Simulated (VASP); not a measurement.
# Cu2O (Cuprite): structure and properties in VASP, part 2 of 2

Aim: relax Cu2O (Cuprite) with r2SCAN, compute its properties on that cell and hold them against experiment. Left out of this account: 1 further run (core levels: core levels are not valid at this level). The start is a cell from a database of measured crystal structures.

VASP 6.6.1, plane waves and PAW; the level of theory is named at each step.

So far, gap on the k-mesh (eV): step 2 (full relaxation (r2SCAN)) 0.765; step 5 (density of states (r2SCAN)) 0.765; step 7 (independent-particle dielectric function (r2SCAN)) 0.765; step 8 (starting orbitals for the hybrid) 0.766.

The database entry behind the starting cell differs from later determinations by our own check (0.1 to 0.3 % short, probably kX units), so it need not match the best structure at ambient conditions.

### Step 9. Band structure (HSE06)

This step: HSE06; plane waves and PAW (Cu, O) (VASP 6.6.1).

HSE06 mixes in a quarter of exact exchange at short range, at far higher cost; in semiconductors this cures much of the gap error, while metals seldom gain.

Contents of INCAR:

```
SYSTEM = Cu2O
PREC = Accurate
ENCUT = 520
EDIFF = 1E-06
NELM = 100
ISMEAR = 0
SIGMA = 0.05
LREAL = .FALSE.
ALGO = Normal
LHFCALC = .TRUE.
AEXX = 0.25
GGA = PE
HFSCREEN = 0.2
LASPH = .TRUE.
NBANDS = 34
PRECFOCK = Fast
LORBIT = 11
LWAVE = .FALSE.
LCHARG = .FALSE.
KPAR = 2
```

Contents of POSCAR:

```
Cu2O
1.0
    4.2600000000      0.0000000000      0.0000000000
    0.0000000000      4.2600000000      0.0000000000
    0.0000000000      0.0000000000      4.2600000000
Cu O
4 2
Direct
    0.2500000000      0.2500000000      0.2500000000
    0.2500000000      0.7500000000      0.7500000000
    0.7500000000      0.7500000000      0.2500000000
    0.7500000000      0.2500000000      0.7500000000
    0.0000000000      0.0000000000      0.0000000000
    0.5000000000      0.5000000000      0.5000000000
```

Contents of KPOINTS:

```
Automatic mesh
0
Gamma
3 3 3
0 0 0
```

Contents of KPOINTS_OPT:

```
Line mode
6
Line-mode
Reciprocal
  0.00000000   0.00000000   0.00000000 GAMMA
  0.00000000   0.50000000   0.00000000 X

  0.00000000   0.50000000   0.00000000 X
  0.50000000   0.50000000   0.00000000 M

  0.50000000   0.50000000   0.00000000 M
  0.00000000   0.00000000   0.00000000 GAMMA

  0.00000000   0.00000000   0.00000000 GAMMA
  0.50000000   0.50000000   0.50000000 R

  0.50000000   0.50000000   0.50000000 R
  0.00000000   0.50000000   0.00000000 X

  0.50000000   0.50000000   0.00000000 M
  0.50000000   0.50000000   0.50000000 R
```

The projector-augmented-wave data sets are Cu and O (PBE family, release 64).

The run starts from files that an earlier step left in the folder.

Launch:

```sh
$ mpirun -np 4 vasp_std
```

It took 8.6 min on 4 MPI ranks of AMD EPYC 9R45, shared host; peak memory 1.1 GiB.

The k-mesh is coarse for exact exchange; levels may shift by about 0.1 eV on a finer one.

This step gave:

- SCF cycles: 11
- free energy (TOTEN): -31.70 eV
- Fermi energy: 4.040 eV
- least gap on mesh and path: 2.053 eV
- least direct gap on mesh and path: 2.053 eV

The electronic bands at the labelled points (eV, zero at the valence-band top; v1 is the highest filled band, c1 the lowest empty one):

```csv
point,v4,v3,v2,v1,c1,c2,c3,c4
Γ,-2.26,0.00,0.00,0.00,2.05,2.54,2.54,10.12
0.40 of the way,-2.28,-1.09,-0.09,-0.09,2.43,3.14,3.67,9.29
X,-1.72,-1.72,-0.32,-0.32,3.86,3.86,5.68,5.68
0.60 of the way,-1.78,-1.78,-0.57,-0.57,3.70,3.70,5.49,5.49
M,-1.75,-1.75,-0.69,-0.69,3.40,3.40,5.54,5.54
0.60 of the way,-2.15,-1.25,-0.52,-0.17,2.74,3.72,4.20,7.88
Γ,-2.26,0.00,0.00,0.00,2.05,2.54,2.54,10.12
0.60 of the way,-1.72,-1.02,-1.02,-0.59,3.76,4.62,4.62,5.91
R,-0.90,-0.76,-0.76,-0.76,3.86,3.86,3.86,6.83
0.60 of the way,-1.89,-1.59,-0.59,-0.52,3.85,4.31,4.76,6.10
X,-1.72,-1.72,-0.32,-0.32,3.86,3.86,5.68,5.68
jump to M,-1.75,-1.75,-0.69,-0.69,3.40,3.40,5.54,5.54
0.40 of the way,-1.39,-1.39,-0.74,-0.74,3.09,4.76,5.05,5.05
R,-0.90,-0.76,-0.76,-0.76,3.86,3.86,3.86,6.83
```

Of the projections kept (Cu, O), the largest for each band there; the rest of the weight can lie on other orbitals:

```csv
point,v4,v3,v2,v1,c1,c2,c3,c4
Γ,Cu 1.00,Cu 0.86,Cu 0.86,Cu 0.86,Cu 0.86,Cu 1.00,Cu 1.00,Cu 0.64
X,Cu 0.79,Cu 0.79,Cu 0.86,Cu 0.86,Cu 0.65,Cu 0.65,Cu 1.00,Cu 1.00
M,Cu 0.79,Cu 0.79,Cu 0.86,Cu 0.86,Cu 0.89,Cu 0.89,Cu 0.53,Cu 0.53
Γ,Cu 1.00,Cu 0.86,Cu 0.86,Cu 0.86,Cu 0.86,Cu 1.00,Cu 1.00,Cu 0.64
R,Cu 0.98,Cu 0.91,Cu 0.91,Cu 0.91,Cu 0.57,Cu 0.57,Cu 0.57,Cu 0.65
X,Cu 0.79,Cu 0.79,Cu 0.86,Cu 0.86,Cu 0.65,Cu 0.65,Cu 1.00,Cu 1.00
```

The gap moves by +1.29 eV against r2SCAN, which ran on another mesh.

### Step 10. Bands along the symmetry lines (TB-mBJ)

This step: TB-mBJ; plane waves and PAW (Cu, O) (VASP 6.6.1).

The mesh alone shows little of the dispersion and can miss band extrema, so KPOINTS_OPT adds a path through the symmetry points after the self-consistent cycle. TB-mBJ is a local potential fitted to gaps: it costs far less than a hybrid but gives no energy.

Contents of INCAR:

```
SYSTEM = Cu2O
PREC = Accurate
ENCUT = 520
EDIFF = 1E-06
NELM = 150
ISMEAR = 0
SIGMA = 0.05
LREAL = .FALSE.
ALGO = Normal
METAGGA = MBJ
LASPH = .TRUE.
NBANDS = 44
LORBIT = 11
LWAVE = .FALSE.
LCHARG = .FALSE.
KPAR = 4
```

POSCAR is that of step 9.

Contents of KPOINTS:

```
Automatic mesh
0
Gamma
5 5 5
0 0 0
```

Edit KPOINTS_OPT of step 9 so:

```diff
@@ -1,3 +1,3 @@
 Line mode
-6
+16
 Line-mode
```

Launch:

```sh
$ mpirun -np 4 vasp_std
```

Run time: 67 s. Hardware: 4 MPI ranks; peak memory 0.82 GiB; 4.4 min of CPU time.

This functional is a potential without an energy, so its energies, forces and stress mean nothing and are not read.

Numbers from this step:

```yaml
scf_cycles: 62
bands: 44
irreducible_k_points: 10
fermi_energy: 6.752 eV
least_gap_on_mesh_and_path: 0.7993 eV
least_direct_gap_on_mesh_and_path: 0.7993 eV
```

The electronic bands at the labelled points (eV, zero at the valence-band top; v1 is the highest filled band, c1 the lowest empty one):

```csv
point,v4,v3,v2,v1,c1,c2,c3,c4
Γ,-1.66,0.00,0.00,0.00,0.80,1.82,1.82,8.64
0.47 of the way,-1.71,-1.11,-0.11,-0.11,1.23,2.57,2.84,7.76
X,-1.47,-1.47,-0.31,-0.31,2.47,2.47,4.74,4.74
0.53 of the way,-1.50,-1.50,-0.47,-0.47,2.54,2.54,4.29,4.29
M,-1.48,-1.48,-0.59,-0.59,2.36,2.36,4.13,4.13
0.53 of the way,-1.72,-1.14,-0.49,-0.21,1.60,2.93,3.37,6.22
Γ,-1.66,0.00,0.00,0.00,0.80,1.82,1.82,8.64
0.53 of the way,-1.55,-0.82,-0.82,-0.47,2.23,3.55,3.55,5.01
R,-0.80,-0.56,-0.56,-0.56,2.89,2.89,2.89,5.30
0.53 of the way,-1.40,-1.28,-0.56,-0.51,2.65,3.07,3.64,4.92
X,-1.47,-1.47,-0.31,-0.31,2.47,2.47,4.74,4.74
jump to M,-1.48,-1.48,-0.59,-0.59,2.36,2.36,4.13,4.13
0.47 of the way,-1.06,-1.06,-0.69,-0.57,2.23,3.72,3.72,3.75
R,-0.80,-0.56,-0.56,-0.56,2.89,2.89,2.89,5.30
```

Of the projections kept (Cu, O), the largest for each band there; the rest of the weight can lie on other orbitals:

```csv
point,v4,v3,v2,v1,c1,c2,c3,c4
Γ,Cu 1.00,Cu 0.87,Cu 0.87,Cu 0.87,Cu 0.88,Cu 1.00,Cu 1.00,Cu 0.67
X,Cu 0.87,Cu 0.87,Cu 0.88,Cu 0.88,Cu 0.68,Cu 0.68,Cu 1.00,Cu 1.00
M,Cu 0.87,Cu 0.87,Cu 0.89,Cu 0.89,Cu 0.90,Cu 0.90,Cu 0.56,Cu 0.56
Γ,Cu 1.00,Cu 0.87,Cu 0.87,Cu 0.87,Cu 0.88,Cu 1.00,Cu 1.00,Cu 0.67
R,Cu 0.98,Cu 0.92,Cu 0.92,Cu 0.92,Cu 0.62,Cu 0.62,Cu 0.62,Cu 0.68
X,Cu 0.87,Cu 0.87,Cu 0.88,Cu 0.88,Cu 0.68,Cu 0.68,Cu 1.00,Cu 1.00
```

The gap moves by +0.03 eV against r2SCAN.

### Step 11. Results

```yaml
relaxed_volume: 12.88 Å³/atom
relaxed_conventional_cell_a_b_c: 4.260, 4.260, 4.260 Å
space_group_after_relaxing_within_0p02_a: Pn-3m (No. 224)
band_gap: 0.765 eV, direct
gap_among_the_points_of_the_dos_mesh_alone_an_upper_bound: 0.765 eV
highest_zone_centre_mode: 649 cm⁻¹
strongest_peak_of_eps_2_mean_over_directions: 3.42 eV
band_gap_hse06: 2.05 eV, direct
band_gap_tb_mbj: 0.799 eV, direct
```

**Reading.** With r2SCAN, Cu2O (Cuprite) relaxes to 12.88 Å³/atom in space group Pn-3m (held by the symmetry of the run) and has a direct gap of 0.765 eV (2.05 eV with HSE06). Against the listed cell the volume lies under 0.05 %. Bands along the symmetry lines (r2SCAN): The path shows a direct gap of 0.77 eV (valence top at Γ, conduction bottom at Γ). Zone-centre phonons (r2SCAN): The highest mode in this list at Γ, 649.3 cm⁻¹, is mostly motion of O (77 % of the kinetic energy). Band structure (HSE06): The path shows a direct gap of 2.05 eV (valence top at Γ, conduction bottom at Γ). Bands along the symmetry lines (TB-mBJ): On this path the gap is direct, 0.80 eV, with the valence top at Γ and the conduction bottom at Γ. The other levels ran on the cell relaxed with r2SCAN, and without spin-orbit coupling unless named. Semilocal functionals usually underestimate gaps. Modes at Γ alone can't show that the crystal is stable at other wave vectors, and the LO-TO splitting is not included. No search among competing phases was made, and a listed structure need not be the one stable at ambient conditions. All values are for a static lattice at zero temperature.

Computed beside measured:

| quantity | measured | r2SCAN | HSE06 | TB-mBJ |
| --- | --- | --- | --- | --- |
| lattice constant a (Å) | 4.268 | 4.260 (-0.2 %) | - | - |
| band gap (direct gap) (eV) | 2.17 | 0.77 (-1.40 eV) | 2.05 (-0.12 eV) | 0.80 (-1.37 eV) |

Cost of the run behind each band gap, in core time: r2SCAN 7.7 min, HSE06 34 min, TB-mBJ 4.5 min.

Measured values from arxiv:1311.4701 (2013) and arxiv:2103.03167 (2021).

How well it matches: The lattice constant a is off by -0.2 %: good agreement. For the band gap, of the levels listed nearest comes HSE06 (-0.12 eV, good agreement) and farthest r2SCAN (-1.40 eV, a clear miss). Zero-point and thermal motion shift the measured gap. The grades are ours: good and fair within 0.7 and 1.5 % for the lattice constant a. For lattice constants the calculation has a static lattice, without zero-point motion or thermal expansion (measured at up to 293 K).

[Lines on the potential files, build, host, timing and source positions are cut from VASP's logs without a mark.]

[Logs are printed without paths, hosts, clocks, repeated set-up lines and the standing remarks that a program may print on its own settings, such as how far it seeks lower states.]

[Hosts, paths, dates, database ids (printed as entryN), source tags and the programs' standing remarks are cut or masked in the printed files.]

[A measured line is paired with the nearest computed mode of its activity, which favours agreement.]

[In band tables of VASP the shares of atoms and orbitals are scaled to a sum of 1 inside the atoms' spheres.]
